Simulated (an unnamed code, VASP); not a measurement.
# Ir in two plane-wave programs

One calculation is typed for both programs; each brings its own data sets. How far apart do they land? The cell is taken from a series of runs on this material, whose earlier steps may have relaxed, scaled, displaced or heated it; both programs get it as it stands.

Method: plane waves, with VASP 6.6.1 beside it; PBEsol, in the unnamed code.

### 1. Starting point

The cell holds 5 atoms: 5 Ir. Cell: a = 2.676 Å, b = 2.676 Å, c = 39.160 Å, α = 90.0°, β = 90.0°, γ = 90.0°. Vacuum lies along c.

As a file:

```
Ir
1.0
     1.89236    1.89236    0.00000
    -1.89236    1.89236    0.00000
     0.00000    0.00000   39.16003
Ir
5
Direct
  0.00000 0.00000 0.16744
  0.50000 0.50000 0.21418
  0.00000 0.00000 0.26404
  0.50000 0.50000 0.31391
  0.00000 0.00000 0.36065
```

### 2. VASP: zone-centre phonons, PBEsol

Second derivatives magnify differences that forces hide, and they need a tight electronic threshold.

Lines of VASP's logs that name or quote its potential files are left out.

INCAR

```
SYSTEM = Ir
PREC = Accurate
ENCUT = 500
EDIFF = 1E-08
NELM = 120
ISMEAR = 1
SIGMA = 0.2
LREAL = .FALSE.
ALGO = Normal
GGA = PS
NBANDS = 28
LASPH = .TRUE.
LORBIT = 11
LWAVE = .FALSE.
LCHARG = .FALSE.
ISIF = 2
LDIPOL = .TRUE.
IDIPOL = 3
DIPOL = 0.5 0.5 0.264
LVHAR = .TRUE.
IBRION = 8
GGA_COMPAT = .FALSE.
NELMDL = -8
KPAR = 2
```

POSCAR

```
Ir
1.0
    1.8923560783      1.8923560783      0.0000000000
   -1.8923560783      1.8923560783      0.0000000000
    0.0000000000      0.0000000000     39.1600286400
Ir
5
Direct
    0.0000000000      0.0000000000      0.1674431579
    0.5000000000      0.5000000000      0.2141816104
    0.0000000000      0.0000000000      0.2640447507
    0.5000000000      0.5000000000      0.3139078910
    0.0000000000      0.0000000000      0.3606463435
```

KPOINTS

```
Automatic mesh
0
Gamma
16 16 1
0 0 0
```

Potentials, in the order of the species: Ir (PBE family, release 64).

Command:

```console
mpirun -np 2 vasp_std
```

Numbers of over 12 decimals in the logs are rounded to 6 here.

What it wrote:

```text
[banner, memory and clock lines left out]
running    2 mpi-ranks, on    1 nodes
 distrk:  each k-point on    1 cores,    2 groups
 distr:  one band on    1 cores,    1 groups

 POSCAR found type information on POSCAR Ir
 POSCAR found :  1 types and       5 ions
|                                                                             |
|               ----> ADVICE to this user running VASP <----                  |
|                                                                             |
|     You enforced a specific xc type in the INCAR file but a different       |
|     [... a line on the potential file left out ...]
|     I HOPE YOU KNOW WHAT YOU ARE DOING!                                     |
|                                                                             |

 LDA part: xc-table for (Slater+PW92), standard interpolation
 POSCAR, INCAR and KPOINTS ok, starting setup
 FFT: planning ... GRIDC
 FFT: planning ... GRID_SOFT
 FFT: planning ... GRID
 WAVECAR not read
 entering main loop
       N       E                     dE             d eps       ncg     rms          rms(c)
DAV:   1     0.419202456208E+03    0.41920E+03   -0.16653E+04  2528   0.125E+03
DAV:   2    -0.206697264982E+01   -0.42127E+03   -0.39232E+03  2788   0.386E+02
DAV:   3    -0.458180696671E+02   -0.43751E+02   -0.39510E+02  3180   0.114E+02
DAV:   4    -0.490726736235E+02   -0.32546E+01   -0.29299E+01  3528   0.312E+01
DAV:   5    -0.492119672487E+02   -0.13929E+00   -0.13258E+00  3496   0.512E+00
DAV:   6    -0.492180335253E+02   -0.60663E-02   -0.56218E-02  3684   0.767E-01
DAV:   7    -0.492182275864E+02   -0.19406E-03   -0.19436E-03  3652   0.117E-01
DAV:   8    -0.492182409045E+02   -0.13318E-04   -0.13285E-04  3700   0.197E-02    0.345E+01
DAV:   9    -0.473923625278E+02    0.18259E+01   -0.96240E+00  3592   0.291E+01    0.190E+01
DAV:  10    -0.732533176953E+02   -0.25861E+02   -0.11276E+02  4392   0.121E+02    0.422E+01
DAV:  11    -0.549175546758E+02    0.18336E+02   -0.23430E+01  3900   0.422E+01    0.217E+01
DAV:  12    -0.470811042482E+02    0.78365E+01   -0.21601E+01  4084   0.527E+01    0.821E+00
DAV:  13    -0.460949641492E+02    0.98614E+00   -0.55624E+00  4072   0.207E+01    0.145E+00
DAV:  14    -0.461164416040E+02   -0.21477E-01   -0.38912E-01  3128   0.528E+00    0.131E+00
[...]
DAV:  29    -0.461133235473E+02   -0.90544E-06   -0.41013E-08  2192   0.150E-03    0.419E-04
DAV:  30    -0.461133245215E+02   -0.97427E-06   -0.24974E-08  1680   0.122E-03    0.384E-04
DAV:  31    -0.461133248541E+02   -0.33255E-06   -0.46486E-09  1460   0.571E-04    0.620E-04
DAV:  32    -0.461133251777E+02   -0.32361E-06   -0.53061E-09  1504   0.540E-04    0.309E-04
DAV:  33    -0.461133252664E+02   -0.88718E-07   -0.17438E-09  1312   0.272E-04    0.237E-04
DAV:  34    -0.461133253676E+02   -0.10123E-06   -0.26378E-09  1380   0.562E-04    0.951E-05
DAV:  35    -0.461133254071E+02   -0.39483E-07   -0.70986E-10  1312   0.234E-04    0.461E-05
DAV:  36    -0.461133254148E+02   -0.77134E-08   -0.21823E-10  1300   0.114E-04
   1 F= -.46113325E+02 E0= -.46114975E+02  d E =0.495023E-02
 Linear response reoptimize wavefunctions to high precision
DAV:   1    -0.461133254364E+02   -0.21580E-07   -0.13324E-10  1328   0.150E-04
DAV:   2    -0.461133254364E+02   -0.14552E-10    0.42250E-12  1300   0.430E-05
 Linear response DOF=           6
 Linear response progress:
  Degree of freedom:   1/  6
       N       E                     dE             d eps       ncg     rms          rms(c)
RMM:   1    -0.177355056325E+00   -0.17736E+00   -0.15840E-01  6667   0.230E+00
[...]
RMM:  27    -0.243573081092E+00    0.12368E-06   -0.22075E-09  4208   0.999E-06    0.730E-06
RMM:  28    -0.243573022159E+00    0.58933E-07   -0.13670E-08  3694   0.692E-06    0.449E-06
RMM:  29    -0.243572997067E+00    0.25091E-07   -0.10669E-09  3630   0.467E-06    0.641E-07
RMM:  30    -0.243572998055E+00   -0.98723E-09    0.35454E-10  1963   0.322E-06    0.401E-07
 first order change of Fermi-energy   0.65086E-01
 force on displaced ion       1 direction 3 :   0.000  -0.000 -14.300
 Linear response progress:
  Degree of freedom:   3/  6
       N       E                     dE             d eps       ncg     rms          rms(c)
RMM:   1    -0.178260433910E+00   -0.17826E+00   -0.14418E-01  7609   0.243E+00
RMM:   2    -0.173161829521E+00    0.50986E-02   -0.64795E-03  5635   0.685E-01    0.149E-01
RMM:   3    -0.172643259766E+00    0.51857E-03   -0.90087E-04  6149   0.168E-01    0.867E-02
RMM:   4    -0.174563327061E+00   -0.19201E-02   -0.15965E-03  6832   0.183E-01    0.386E-01
RMM:   5    -0.172434177285E+00    0.21291E-02   -0.58801E-04  6503   0.104E-01    0.237E-02
RMM:   6    -0.172417260016E+00    0.16917E-04   -0.54762E-05  6196   0.350E-02    0.272E-02
RMM:   7    -0.172407366330E+00    0.98937E-05   -0.12612E-05  5949   0.208E-02    0.139E-02
RMM:   8    -0.172398463845E+00    0.89025E-05   -0.63142E-06  6249   0.133E-02    0.231E-02
RMM:   9    -0.172383675811E+00    0.14788E-04   -0.28512E-06  6100   0.786E-03    0.298E-03
RMM:  10    -0.172381393282E+00    0.22825E-05   -0.72936E-08  6094   0.419E-03    0.272E-03
RMM:  11    -0.172378847448E+00    0.25458E-05    0.38935E-07  6364   0.171E-03    0.101E-03
RMM:  12    -0.172377720726E+00    0.11267E-05   -0.74247E-08  5910   0.829E-04    0.160E-04
[...]
RMM:  14    -0.172376567204E+00    0.33648E-06   -0.45890E-08  6133   0.141E-04    0.690E-05
RMM:  15    -0.172376528495E+00    0.38708E-07    0.31776E-08  6497   0.575E-05    0.136E-05
RMM:  16    -0.172376533484E+00   -0.49883E-08    0.18417E-08  7063   0.215E-05    0.444E-06
 first order change of Fermi-energy   0.12229E-02
 force on displaced ion       2 direction 1 : -10.365   0.000   0.024
 Linear response progress:
  Degree of freedom:   4/  6
       N       E                     dE             d eps       ncg     rms          rms(c)
RMM:   1    -0.390513706733E+00   -0.39051E+00    0.42377E+00  7447   0.824E+00
RMM:   2    -0.572534272029E+00   -0.18202E+00   -0.25781E-01  2844   0.603E+00    0.457E+00
RMM:   3    -0.738627777267E+02   -0.73290E+02   -0.30385E+01  5539   0.186E+01    0.711E+01
RMM:   4    -0.779251011784E+00    0.73084E+02   -0.24727E+01  3996   0.170E+01    0.103E+00
RMM:   5    -0.231810372968E+00    0.54744E+00   -0.18554E-01  2881   0.381E+00    0.396E-01
RMM:   6    -0.244810399786E+00   -0.13000E-01   -0.44503E-02  3814   0.109E+00    0.814E-01
RMM:   7    -0.245803044707E+00   -0.99264E-03   -0.37789E-03  3744   0.322E-01    0.749E-01
RMM:   8    -0.246645229620E+00   -0.84218E-03   -0.60880E-04  3866   0.112E-01    0.740E-01
RMM:   9    -0.242279321473E+00    0.43659E-02   -0.14206E-03  4331   0.178E-01    0.312E-01
RMM:  10    -0.241218172158E+00    0.10611E-02   -0.67070E-04  3770   0.113E-01    0.536E-02
RMM:  11    -0.241284499328E+00   -0.66327E-04   -0.98060E-05  3324   0.608E-02    0.519E-02
RMM:  12    -0.241294278474E+00   -0.97791E-05   -0.16355E-05  3370   0.308E-02    0.588E-02
RMM:  13    -0.241200289922E+00    0.93989E-04   -0.59084E-06  3985   0.206E-02    0.331E-02
RMM:  14    -0.241170045475E+00    0.30244E-04   -0.10746E-05  4204   0.999E-03    0.967E-03
[...]
RMM:  23    -0.241215367814E+00    0.56757E-07    0.38132E-08  4235   0.781E-05    0.524E-05
RMM:  24    -0.241215090459E+00    0.27735E-06   -0.11867E-07  4203   0.601E-05    0.595E-05
RMM:  25    -0.241214861074E+00    0.22939E-06   -0.28386E-08  4113   0.338E-05    0.305E-05
RMM:  26    -0.241214733493E+00    0.12758E-06   -0.25705E-08  4215   0.120E-05    0.172E-05
RMM:  27    -0.241214674157E+00    0.59336E-07   -0.12628E-08  4021   0.922E-06    0.645E-06
RMM:  28    -0.241214639306E+00    0.34851E-07   -0.58551E-09  3834   0.618E-06    0.180E-06
RMM:  29    -0.241214624107E+00    0.15198E-07   -0.18854E-09  3174   0.480E-06    0.426E-07
RMM:  30    -0.241214619312E+00    0.47956E-08   -0.10497E-09  2190   0.410E-06    0.180E-07
 first order change of Fermi-energy   0.13390E+00
 force on displaced ion       2 direction 3 :   0.000   0.000 -19.389
 Linear response progress:
  Degree of freedom:   5/  6
       N       E                     dE             d eps       ncg     rms          rms(c)
RMM:   1    -0.178866956574E+00   -0.17887E+00   -0.15395E-01  7397   0.224E+00
RMM:   2    -0.174339110478E+00    0.45278E-02   -0.64412E-03  5570   0.631E-01    0.138E-01
RMM:   3    -0.173882635509E+00    0.45647E-03   -0.80850E-04  6213   0.150E-01    0.808E-02
RMM:   4    -0.173674887943E+00    0.20775E-03   -0.96607E-04  6184   0.144E-01    0.211E-02
RMM:   5    -0.173676506913E+00   -0.16190E-05   -0.44958E-05  6355   0.364E-02    0.209E-02
RMM:   6    -0.173664029471E+00    0.12477E-04   -0.44513E-06  5730   0.158E-02    0.104E-02
RMM:   7    -0.173636637666E+00    0.27392E-04   -0.54310E-06  6053   0.127E-02    0.246E-03
RMM:   8    -0.173630769479E+00    0.58682E-05   -0.92763E-07  6552   0.402E-03    0.107E-03
RMM:   9    -0.173629886004E+00    0.88347E-06   -0.10906E-07  6118   0.132E-03    0.729E-04
RMM:  10    -0.173628399857E+00    0.14861E-05    0.10058E-07  6128   0.649E-04    0.127E-04
RMM:  11    -0.173628144950E+00    0.25491E-06    0.40896E-08  6570   0.287E-04    0.646E-05
RMM:  12    -0.173628039403E+00    0.10555E-06    0.25790E-08  6653   0.907E-05    0.143E-05
RMM:  13    -0.173628040383E+00   -0.98011E-09    0.10975E-08  7053   0.275E-05    0.476E-06
 first order change of Fermi-energy   0.20347E-02
 force on displaced ion       3 direction 1 :  -7.860   0.000   0.000
 Linear response progress:
  Degree of freedom:   6/  6
       N       E                     dE             d eps       ncg     rms          rms(c)
RMM:   1    -0.443211690266E+00   -0.44321E+00    0.36696E+00  7383   0.823E+00
RMM:   2    -0.552574470498E+00   -0.10936E+00   -0.18263E-01  2831   0.602E+00    0.445E+00
RMM:   3    -0.710056704151E+02   -0.70453E+02   -0.29027E+01  5514   0.182E+01    0.697E+01
RMM:   4    -0.787307096530E+00    0.70218E+02   -0.23834E+01  3822   0.166E+01    0.114E+00
RMM:   5    -0.227811072890E+00    0.55950E+00   -0.13995E-01  2846   0.382E+00    0.358E-01
RMM:   6    -0.242315360373E+00   -0.14504E-01   -0.35387E-02  3773   0.957E-01    0.533E-01
RMM:   7    -0.245762210375E+00   -0.34469E-02   -0.17422E-03  3981   0.202E-01    0.660E-01
RMM:   8    -0.242544013093E+00    0.32182E-02   -0.11140E-03  3607   0.166E-01    0.262E-01
RMM:   9    -0.242166509250E+00    0.37750E-03   -0.62498E-04  3761   0.110E-01    0.685E-02
RMM:  10    -0.242115238054E+00    0.51271E-04   -0.83460E-05  3602   0.482E-02    0.561E-02
RMM:  11    -0.242124737734E+00   -0.94997E-05   -0.29192E-05  3788   0.246E-02    0.564E-02
RMM:  12    -0.242118561086E+00    0.61766E-05   -0.13427E-05  3101   0.181E-02    0.449E-02
RMM:  13    -0.242047455914E+00    0.71105E-04   -0.20329E-05  4150   0.165E-02    0.155E-02
RMM:  14    -0.242043539580E+00    0.39163E-05   -0.31568E-06  4146   0.641E-03    0.850E-03
[...]
RMM:  24    -0.242103659391E+00    0.90021E-07    0.12821E-08  4317   0.129E-04    0.821E-05
RMM:  25    -0.242103385777E+00    0.27361E-06    0.13299E-08  4018   0.381E-05    0.581E-05
RMM:  26    -0.242103077508E+00    0.30827E-06    0.48153E-09  4046   0.288E-05    0.246E-05
RMM:  27    -0.242102954910E+00    0.12260E-06   -0.49443E-09  4092   0.109E-05    0.156E-05
RMM:  28    -0.242102895194E+00    0.59716E-07   -0.23178E-09  3833   0.739E-06    0.651E-06
RMM:  29    -0.242102860335E+00    0.34859E-07    0.20353E-09  3677   0.530E-06    0.286E-06
RMM:  30    -0.242102847266E+00    0.13069E-07    0.13800E-09  3265   0.373E-06    0.872E-07
RMM:  31    -0.242102846327E+00    0.93845E-09    0.14788E-09  1917   0.286E-06    0.114E-07
 first order change of Fermi-energy   0.25656E-01
 force on displaced ion       3 direction 3 :  -0.000   0.000 -16.379
 Linear response finished
```

### Correction: the dipole correction in a response run

The input of VASP's phonon run in step 2 combines linear response (IBRION = 8) with the dipole correction (LDIPOL). VASP doesn't warn of that, but in this version the combination can spoil the modes that move atoms along the normal. The modes show it: a free slab can be moved in any direction at no cost, so three of them must be zero, yet only two lie within 10 cm⁻¹ of zero.

The rerun leaves the dipole correction out. Changes to INCAR:

```diff
-LDIPOL = .TRUE.
-IDIPOL = 3
-DIPOL = 0.5 0.5 0.264
-LVHAR = .TRUE.
-KPAR = 2
+KPAR = 16
```

KPAR shares the k points among the ranks. The runs of the test:

| run | LDIPOL |
| --- | --- |
| first run | on |
| rerun | off |
| finite displacements | on |

The modes in cm⁻¹, with imaginary ones negative and each column sorted, so that a row need not be the same vibration throughout:

| no. | first run | rerun | finite displacements |
| --- | --- | --- | --- |
| 1 | -14.6 | -0.1 | 0.0 |
| 2 | 0.0 | 0.0 | 0.0 |
| 3 | 0.0 | 0.0 | 0.0 |
| 4 | 58.8 | 58.8 | 58.8 |
| 5 | 58.8 | 58.8 | 58.8 |
| 6 | 91.3 | 91.4 | 91.3 |
| 7 | 108.8 | 108.8 | 108.7 |
| 8 | 108.8 | 108.8 | 108.7 |
| 9 | 149.7 | 149.7 | 149.5 |
| 10 | 149.7 | 149.7 | 149.5 |
| 11 | 150.9 | 150.9 | 150.9 |
| 12 | 150.9 | 150.9 | 150.9 |
| 13 | 166.0 | 165.4 | 165.5 |
| 14 | 199.0 | 198.9 | 198.8 |
| 15 | 207.9 | 207.9 | 207.9 |

Finite displacements (IBRION = 6) are an independent check, and do work with the dipole correction. Row by row, the rerun and that check differ by at most 0.2 cm⁻¹. The first run was on 2 MPI ranks of AMD EPYC 7571, shared host. The new runs used another build of VASP 6.6.1, on 16 MPI ranks of AMD EPYC (Zen 3) in a virtual machine, shared host.

Row by row, the first run and the rerun differ most at no. 1 (-14.6 against -0.1 cm⁻¹). The new values replace the first ones. The other numbers above are still those of the first settings.

(Part 1 of 2 ends here.)

[Lines on the potential files, build, host, timing and source positions are cut from VASP's logs without a mark.]

[Logs are printed without paths, hosts, clocks, repeated set-up lines and the standing remarks that a program may print on its own settings, such as how far it seeks lower states.]

[Hosts, paths, dates, database ids (printed as entryN), source tags and the programs' standing remarks are cut or masked in the printed files.]

[VASP runs that did not converge can be left out without a line of their own.]
